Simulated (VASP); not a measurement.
# GW on K2S: a test of the settings

Aim: test the GW correction to the gap of K2S. The starting structure is a measured crystal structure from the Crystallography Open Database. Cell and atoms stay as given.

Method: GW on LDA orbitals, with plane waves and PAW data sets made for GW, in VASP 6.6.1.

## 1. The structure

The structure is cubic, space group Fm-3m (No. 225). The conventional cell has a = 7.391 Å, b = 7.391 Å, c = 7.391 Å, α = 90.00°, β = 90.00°, γ = 90.00°. K has 4 S at 3.20 Å nearest. Nearest to S lie 8 K at 3.20 Å. Farther neighbours and most contacts between anions are not listed.

Structure file:

```xyz
3
Lattice="0.0000 3.6955 3.6955 3.6955 0.0000 3.6955 3.6955 3.6955 0.0000" Properties=species:S:1:pos:R:3 pbc="T T T"
K     5.5433    5.5433    5.5433
K     1.8478    1.8478    1.8478
S     0.0000    0.0000    0.0000
```

## 2. G0W0 (response cutoff 100 eV, 4×4×4 mesh)

It reads the orbitals and their derivatives (WAVECAR and WAVEDER) of a run with the empty bands, which follows a ground-state run; neither is shown.

Input file INCAR:

```
SYSTEM = K2S
PREC = Accurate
ENCUT = 300
ISMEAR = 0
SIGMA = 0.01
LREAL = .FALSE.
GGA = CA
NBANDS = 232
ALGO = EVGW0
NELMGW = 1
ENCUTGW = 100
NOMEGA = 40
PRECFOCK = Fast
NBANDSGW = 20
LWAVE = .FALSE.
LCHARG = .FALSE.
```

Input file POSCAR:

```
K2S
1.0
    0.0000000000      3.6955000000      3.6955000000
    3.6955000000      0.0000000000      3.6955000000
    3.6955000000      3.6955000000      0.0000000000
K S
2 1
Direct
    0.7500000000      0.7500000000      0.7500000000
    0.2500000000      0.2500000000      0.2500000000
    0.0000000000      0.0000000000      0.0000000000
```

Input file KPOINTS:

```
Automatic mesh
0
Gamma
4 4 4
0 0 0
```

Potentials, in the order of the species: K_sv_GW and S_GW (LDA family, release 64).

The run is started by

```
$ mpirun -np 4 vasp_std
```

The log of the run:

```text
[banner, memory and clock lines left out]
running    4 mpi-ranks, on    1 nodes
 distrk:  each k-point on    4 cores,    1 groups
 distr:  one band on    1 cores,    4 groups

 POSCAR found type information on POSCAR K S
 POSCAR found :  2 types and       3 ions
|                                                                             |
|           W    W    AA    RRRRR   N    N  II  N    N   GGGG   !!!           |
|           W    W   A  A   R    R  NN   N  II  NN   N  G    G  !!!           |
|           W    W  A    A  R    R  N N  N  II  N N  N  G       !!!           |
|           W WW W  AAAAAA  RRRRR   N  N N  II  N  N N  G  GGG   !            |
|           WW  WW  A    A  R   R   N   NN  II  N   NN  G    G                |
|           W    W  A    A  R    R  N    N  II  N    N   GGGG   !!!           |
|                                                                             |
|     The default for ENCUTGWSOFT is different in this version of VASP.       |
|     please manually set ENCUTGWSOFT =100 in the INCAR file.                 |
|                                                                             |

 LDA part: xc-table for (Slater(with rela. corr.)+CA(PZ))
 , standard interpolation
 found WAVECAR, reading the header
 POSCAR, INCAR and KPOINTS ok, starting setup
 FFT: planning ... GRIDC
 FFT: planning ... GRID_SOFT
 FFT: planning ... GRID
 reading WAVECAR
 the WAVECAR file was read successfully
 initial charge from wavefunction
 available memory per node:    118.24 GB, setting MAXMEM to    121080

 The Fermi energy was updated, please check that it is located mid-gap
 values below the HOMO (VB) or above the LUMO (CB) will cause erroneous energies
 E-fermi :   2.0619

 calculate exact exchange contribution
 the WAVEDER file was read successfully
energies w=
    0.000    0.000    0.919    0.000    1.832    0.000    2.736    0.000
    3.624    0.000    4.495    0.000    5.348    0.000    6.181    0.000
    6.996    0.000    7.795    0.000    8.579    0.000    9.352    0.000
   10.118    0.000   10.881    0.000   11.644    0.000   12.414    0.000
   13.194    0.000   13.992    0.000   14.813    0.000   15.665    0.000
   16.557    0.000   17.499    0.000   18.503    0.000   19.584    0.000
   20.760    0.000   22.054    0.000   23.495    0.000   25.123    0.000
   26.987    0.000   29.159    0.000   31.734    0.000   34.854    0.000
   38.727    0.000   43.679    0.000   50.247    0.000   59.383    0.000
   72.941    0.000   95.099    0.000  137.620    0.000  251.482    0.000
 responsefunction array rank=     260
 LDA part: xc-table for (Slater(with rela. corr.)+CA(PZ))
 , standard interpolation

 min. memory requirement per mpi rank    216.7 MB, per node    866.8 MB

 allocating  10 responsefunctions rank=   260
 shmem allocating  40 responsefunctions rank=   260
 response function shared by NCSHMEM nodes    1
 Doing           10  frequencies on each core in blocks of           40
NQ=   1    0.0000    0.0000    0.0000,
|.........|.........|.........|.........|.........|.........|.........|.........
 performed        412000 updates of chi_q(r,r)
 total number of BLAS operations        221.18 Gflops
NQ=   2    0.2500    0.0000    0.0000,
|.........|.........|.........|.........|.........|.........|.........|.........
 performed       1158000 updates of chi_q(r,r)
 total number of BLAS operations        542.51 Gflops
NQ=   3    0.5000    0.0000    0.0000,
|.........|.........|.........|.........|.........|.........|.........|.........
 performed       1737000 updates of chi_q(r,r)
 total number of BLAS operations        783.38 Gflops
NQ=   4    0.2500    0.2500    0.0000,
|.........|.........|.........|.........|.........|.........|.........|.........
 performed       2418000 updates of chi_q(r,r)
 total number of BLAS operations       1081.82 Gflops
NQ=   5    0.5000    0.2500    0.0000,
|.........|.........|.........|.........|.........|.........|.........|.........
 performed       3312000 updates of chi_q(r,r)
 total number of BLAS operations       1463.76 Gflops
NQ=   6   -0.2500    0.2500    0.0000,
|.........|.........|.........|.........|.........|.........|.........|.........
 performed       4113000 updates of chi_q(r,r)
 total number of BLAS operations       1779.94 Gflops
NQ=   7    0.5000    0.5000    0.0000,
|.........|.........|.........|.........|.........|.........|.........|.........
 performed       4655000 updates of chi_q(r,r)
 total number of BLAS operations       1993.66 Gflops
NQ=   8   -0.2500    0.5000    0.2500,
|.........|.........|.........|.........|.........|.........|.........|.........
 performed       5345000 updates of chi_q(r,r)
 total number of BLAS operations       2270.86 Gflops
 resolving degeneracies of screened two electron integrals

 calculate QP shifts <psi_nk| G(iteration)W_0 |psi_nk>: iteration 1
 entering main loop
```

Elapsed: 40 s, on 4 MPI ranks of Intel Xeon 6975P-C (Granite Rapids), shared host; peak memory 1.1 GiB; 2.6 min of CPU time.

The logs omit lines about the potential files and the build; timing stands in the text.

Parts of OUTCAR (step 2):

```text
ion  position               nearest neighbor table
   1  0.750  0.750  0.750-
   2  0.250  0.250  0.250-
   3  0.000  0.000  0.000-

  LATTYP: Found a face centered cubic cell.
 ALAT       =     7.3910000000

 Subroutine GETGRP returns: Found 48 space group operations
 (whereof 48 operations were pure point group operations)

The static configuration has the point symmetry O_h .

 Found      8 irreducible k-points:

   k-points           NKPTS =      8   k-points in BZ     NKDIM =     64   number of bands    NBANDS=    232

   dimension x,y,z NGX =    30 NGY =   30 NGZ =   30
   dimension x,y,z NGXF=    60 NGYF=   60 NGZF=   60

   ENCUT  =  300.0 eV  22.05 Ry    4.70 a.u.   7.38  7.38  7.38*2*pi/ulx,y,z

   NELECT =      24.0000    total number of electrons

  energy-cutoff  :      300.00
  volume of cell :      100.94
      direct lattice vectors                 reciprocal lattice vectors
     0.000000000  3.695500000  3.695500000    -0.135299689  0.135299689  0.135299689
     3.695500000  0.000000000  3.695500000     0.135299689 -0.135299689  0.135299689
     3.695500000  3.695500000  0.000000000     0.135299689  0.135299689 -0.135299689

 k-points in reciprocal lattice and weights: Automatic mesh
   0.00000000  0.00000000  0.00000000       0.016
   0.25000000  0.00000000  0.00000000       0.125
   0.50000000  0.00000000  0.00000000       0.062
   0.25000000  0.25000000  0.00000000       0.094
   0.50000000  0.25000000  0.00000000       0.375
  -0.25000000  0.25000000  0.00000000       0.188
   0.50000000  0.50000000  0.00000000       0.047
  -0.25000000  0.50000000  0.25000000       0.094

 E-fermi :   2.0619

 QP shifts <psi_nk| G(iteration)W_0 |psi_nk>: iteration 1
 for sc-GW calculations column KS-energies equals QP-energies in previous step
 and V_xc(KS)=  KS-energies - (<T + V_ion + V_H > + <T+V_H+V_ion>^1  + <V_x>^1)
 k-point   1 :       0.0000    0.0000    0.0000
  band No.  KS-energies  QP-energies   sigma(KS)   V_xc(KS)     V^pw_x(r,r')   Z            occupation Imag(sigma)
    ...
      9      -8.5636      -9.4161     -14.6303     -13.3429     -20.9112       0.6621       2.0000       1.3885
     10       0.7836      -0.2165     -13.1297     -11.7605     -14.8621       0.7304       2.0000       0.2153
     11       0.7836      -0.2165     -13.1297     -11.7605     -14.8621       0.7304       2.0000       0.2153
     12       0.7836      -0.2165     -13.1297     -11.7605     -14.8621       0.7304       2.0000       0.2153
     13       3.1266       3.8367      -6.0002      -6.8733      -3.2194       0.8132       0.0000      -0.1363
     14       6.2673       7.8620      -7.2819      -9.2789      -3.9306       0.7986       0.0000      -0.1791
     15       6.2673       7.8620      -7.2819      -9.2789      -3.9306       0.7986       0.0000      -0.1791
     16       8.2974       9.7826      -7.6668      -9.5636      -4.0760       0.7829       0.0000      -0.3048
    ...

 k-point   2 :       0.2500    0.0000    0.0000
  band No.  KS-energies  QP-energies   sigma(KS)   V_xc(KS)     V^pw_x(r,r')   Z            occupation Imag(sigma)
    ...
      9      -8.4492      -9.3415     -14.9645     -13.6430     -21.1178       0.6752       2.0000       1.3280
     10       0.4649      -0.5674     -12.4404     -11.0396     -14.1202       0.7370       2.0000       0.2255
     11       0.8534      -0.1565     -13.2797     -11.9024     -15.0220       0.7333       2.0000       0.2122
     12       0.8534      -0.1565     -13.2797     -11.9024     -15.0220       0.7333       2.0000       0.2122
     13       4.2183       4.9621      -6.8881      -7.8210      -4.0716       0.7973       0.0000      -0.1514
     14       6.3767       7.8306      -7.0437      -8.8701      -3.7207       0.7961       0.0000      -0.1891
     15       6.3767       7.8306      -7.0437      -8.8701      -3.7207       0.7961       0.0000      -0.1891
     16       7.2604       8.4460      -6.7333      -8.2302      -3.2651       0.7920       0.0000      -0.2754
    ...

 k-point   3 :       0.5000    0.0000    0.0000
  band No.  KS-energies  QP-energies   sigma(KS)   V_xc(KS)     V^pw_x(r,r')   Z            occupation Imag(sigma)
    ...
      9      -8.3452      -9.2699     -15.2256     -13.8834     -21.2799       0.6890       2.0000       1.2801
     10       0.3330      -0.7509     -12.4764     -10.9994     -14.2440       0.7339       2.0000       0.2370
     11       0.9237      -0.0951     -13.4342     -12.0490     -15.1872       0.7355       2.0000       0.2096
     12       0.9237      -0.0951     -13.4342     -12.0490     -15.1872       0.7355       2.0000       0.2096
     13       5.5167       6.3504      -6.5401      -7.6027      -3.4384       0.7846       0.0000      -0.2231
     14       5.7751       6.7329      -6.6937      -7.8893      -3.4762       0.8011       0.0000      -0.1767
     15       6.6205       7.8999      -6.7579      -8.3656      -3.4728       0.7958       0.0000      -0.2032
     16       6.6205       7.8999      -6.7579      -8.3656      -3.4728       0.7958       0.0000      -0.2032
    ...

 k-point   4 :       0.2500    0.2500    0.0000
  band No.  KS-energies  QP-energies   sigma(KS)   V_xc(KS)     V^pw_x(r,r')   Z            occupation Imag(sigma)
    ...
      9      -8.4186      -9.3210     -15.0296     -13.7034     -21.1549       0.6804       2.0000       1.3149
     10       0.3568      -0.6662     -12.2823     -10.8902     -13.9597       0.7348       2.0000       0.2331
     11       0.8943      -0.1273     -13.3697     -11.9786     -15.1198       0.7344       2.0000       0.2101
     12       0.8943      -0.1273     -13.3697     -11.9786     -15.1198       0.7344       2.0000       0.2101
     13       4.4661       5.1879      -6.8161      -7.7235      -4.0060       0.7954       0.0000      -0.1616
     14       5.7959       7.0401      -6.7052      -8.2624      -3.4841       0.7990       0.0000      -0.1814
     15       6.7248       8.4005      -7.4438      -9.5567      -3.9711       0.7931       0.0000      -0.1936
     16       7.2906       8.6542      -7.4443      -9.1640      -4.0088       0.7929       0.0000      -0.1979
    ...

[... 4 further parts left out ...]
```

G0W0 (response cutoff 100 eV, 4×4×4 mesh): the quasiparticle gap on this mesh is 3.881 eV, +1.751 eV from the LDA gap on the same points, with 232 bands.

## 3. G0W0 (response cutoff 160 eV, 4×4×4 mesh)

It reads the orbitals and their derivatives (WAVECAR and WAVEDER) of a run with the empty bands, which follows a ground-state run; neither is shown.

INCAR, as its differences from that of step 2:

```diff
@@ -7,6 +7,6 @@
 GGA = CA
-NBANDS = 232
+NBANDS = 464
 ALGO = EVGW0
 NELMGW = 1
-ENCUTGW = 100
+ENCUTGW = 160
 NOMEGA = 40
```

POSCAR is that of step 2.

KPOINTS is that of step 2.

The run is started by

```
$ mpirun -np 4 vasp_std
```

The log of the run:

```text
[banner, memory and clock lines left out]
running    4 mpi-ranks, on    1 nodes
[...]
|                                                                             |
|           W    W    AA    RRRRR   N    N  II  N    N   GGGG   !!!           |
|           W    W   A  A   R    R  NN   N  II  NN   N  G    G  !!!           |
|           W    W  A    A  R    R  N N  N  II  N N  N  G       !!!           |
|           W WW W  AAAAAA  RRRRR   N  N N  II  N  N N  G  GGG   !            |
|           WW  WW  A    A  R   R   N   NN  II  N   NN  G    G                |
|           W    W  A    A  R    R  N    N  II  N    N   GGGG   !!!           |
|                                                                             |
|     The default for ENCUTGWSOFT is different in this version of VASP.       |
|     please manually set ENCUTGWSOFT =160 in the INCAR file.                 |
|                                                                             |

 LDA part: xc-table for (Slater(with rela. corr.)+CA(PZ))
[...]
total number of BLAS operations       6197.56 Gflops
NQ=   4    0.2500    0.2500    0.0000,
|.........|.........|.........|.........|.........|.........|.........|.........
 performed       4908000 updates of chi_q(r,r)
 total number of BLAS operations       8494.83 Gflops
NQ=   5    0.5000    0.2500    0.0000,
|.........|.........|.........|.........|.........|.........|.........|.........
 performed       6715000 updates of chi_q(r,r)
 total number of BLAS operations      11541.90 Gflops
NQ=   6   -0.2500    0.2500    0.0000,
|.........|.........|.........|.........|.........|.........|.........|.........
 performed       8337000 updates of chi_q(r,r)
 total number of BLAS operations      14324.02 Gflops
NQ=   7    0.5000    0.5000    0.0000,
|.........|.........|.........|.........|.........|.........|.........|.........
 performed       9439000 updates of chi_q(r,r)
 total number of BLAS operations      16255.97 Gflops
NQ=   8   -0.2500    0.5000    0.2500,
|.........|.........|.........|.........|.........|.........|.........|.........
 performed      10838000 updates of chi_q(r,r)
 total number of BLAS operations      18666.52 Gflops
 resolving degeneracies of screened two electron integrals

 calculate QP shifts <psi_nk| G(iteration)W_0 |psi_nk>: iteration 1
 entering main loop
[key lines of the parts left out:]
E-fermi :   2.0619
```

Wall time 2.3 min (4 MPI ranks); peak memory 2 GiB.

OUTCAR, selected parts (step 3):

```text
 QP shifts <psi_nk| G(iteration)W_0 |psi_nk>: iteration 1
 for sc-GW calculations column KS-energies equals QP-energies in previous step
 and V_xc(KS)=  KS-energies - (<T + V_ion + V_H > + <T+V_H+V_ion>^1  + <V_x>^1)
 k-point   1 :       0.0000    0.0000    0.0000
  band No.  KS-energies  QP-energies   sigma(KS)   V_xc(KS)     V^pw_x(r,r')   Z            occupation Imag(sigma)
    ...
      9      -8.5636      -9.6257     -14.9500     -13.3429     -20.9112       0.6609       2.0000       1.3799
     10       0.7836      -0.3753     -13.3509     -11.7605     -14.8621       0.7287       2.0000       0.2150
     11       0.7836      -0.3753     -13.3509     -11.7605     -14.8621       0.7287       2.0000       0.2150
     12       0.7836      -0.3753     -13.3509     -11.7605     -14.8621       0.7287       2.0000       0.2150
     13       3.1266       3.7944      -6.0515      -6.8733      -3.2194       0.8125       0.0000      -0.1334
     14       6.2673       7.7986      -7.3597      -9.2789      -3.9306       0.7979       0.0000      -0.1771
     15       6.2673       7.7986      -7.3597      -9.2789      -3.9306       0.7979       0.0000      -0.1771
     16       8.2974       9.6880      -7.7855      -9.5636      -4.0760       0.7820       0.0000      -0.2997
    ...

[... 1 part as in an earlier step ...]

[... 2 further parts left out ...]
[key lines of the parts left out:]
E-fermi :   2.0619
```

G0W0 (response cutoff 160 eV, 4×4×4 mesh): the quasiparticle gap on this mesh is 4.011 eV, +1.881 eV from the LDA gap on the same points, with 464 bands.

## Rerun on a finer frequency grid

VASP gave no warning about it, but the frequency grid of the run of step 3 is coarse. NOMEGA = 40 has to cover frequencies up to 251 eV, and near 10 eV its points are 0.77 eV apart. Unless CSHIFT is set, fewer frequencies also mean a wider broadening of the response, and a wide broadening shifts the quasiparticle levels.

The rerun takes more frequencies, sets the end of the grid's dense part (OMEGAMAX), and fixes CSHIFT so that grid and broadening can be tested one at a time. After a fresh ground state and empty bands, the GW step runs with these changes:

```diff
-NOMEGA = 40
+NOMEGA = 384
+MAXMEM = 1400
+OMEGAMAX = 30
+CSHIFT = 0.2
```

MAXMEM only caps each rank's memory. Started by `mpirun -np 16 vasp_std`, it gives these band edges in OUTCAR:

```text
 k-point   7 :       0.5000    0.5000    0.0000
  band No.  KS-energies  QP-energies   sigma(KS)   V_xc(KS)     V^pw_x(r,r')   Z            occupation Imag(sigma)
    ...
     12       0.9972      -0.1633     -13.7779     -12.1805     -15.3546       0.7264       2.0000       0.0418
    ...
 k-point   1 :       0.0000    0.0000    0.0000
  band No.  KS-energies  QP-energies   sigma(KS)   V_xc(KS)     V^pw_x(r,r')   Z            occupation Imag(sigma)
    ...
     13       3.1266       3.7535      -6.0992      -6.8733      -3.2194       0.8098       0.0000      -0.0387
```

All runs of the test:

| run | NOMEGA | OMEGAMAX (eV) | CSHIFT (eV) | spacing near 10 eV (eV) | gap (eV) | wall time |
| --- | --- | --- | --- | --- | --- | --- |
| first run | 40 | default | default | 0.77 | 4.011 | 2.3 min |
| the same again | 40 | default | default | 0.77 | 4.011 | 3 min |
| test | 192 | 30 | 0.4 | 0.30 | 3.934 | 4.4 min |
| test | 192 | 30 | 0.2 | 0.30 | 3.919 | 4.2 min |
| rerun | 384 | 30 | 0.2 | 0.15 | 3.917 | 5.7 min |

Doubling the grid from 192 to 384 points moves the gap by 2 meV. Halving the broadening from 0.4 to 0.2 eV moves it by 15 meV. So the frequency integration is now good to about 0.02 eV. The first run was on 4 MPI ranks of Intel Xeon 6975P-C (Granite Rapids), shared host. The new runs used another build of VASP 6.6.1, on 16 MPI ranks of AMD EPYC (Zen 3) in a virtual machine, shared host.

Each of these GW runs was repeated in this way:

| run | first gap (eV) | rerun (eV) | change (eV) | direct gap (eV) | NOMEGA | last doubling (eV) | wall time, on various hosts |
| --- | --- | --- | --- | --- | --- | --- | --- |
| G0W0 on LDA, 232 bands, ENCUTGW 100 eV (step 2) | 3.881 | 3.794 | -0.087 | 4.053 → 3.971 | 40 → 384 | -0.002 | 40 s (4 ranks) → 1.8 min (8 ranks) |
| G0W0 on LDA, 464 bands, ENCUTGW 160 eV (step 3) | 4.011 | 3.917 | -0.094 | 4.170 → 4.081 | 40 → 384 | -0.002 | 2.3 min (4 ranks) → 5.7 min (16 ranks) |

The coarse grids put every gap about 0.09 eV too high. The reruns' values replace them. Differences between these gaps change by up to 0.007 eV. Any other number above that rests on the quasiparticle levels is still that of the coarse grid. The reruns keep the bands, response cutoff and k mesh of the first, so they say nothing about convergence in those.

(Part 1 of 2 ends here.)

[Lines on the potential files, build, host, timing and source positions are cut from VASP's logs without a mark.]

[Logs are printed without paths, hosts, clocks, repeated set-up lines and the standing remarks that a program may print on its own settings, such as how far it seeks lower states.]

[Hosts, paths, dates, database ids (printed as entryN), source tags and the programs' standing remarks are cut or masked in the printed files.]
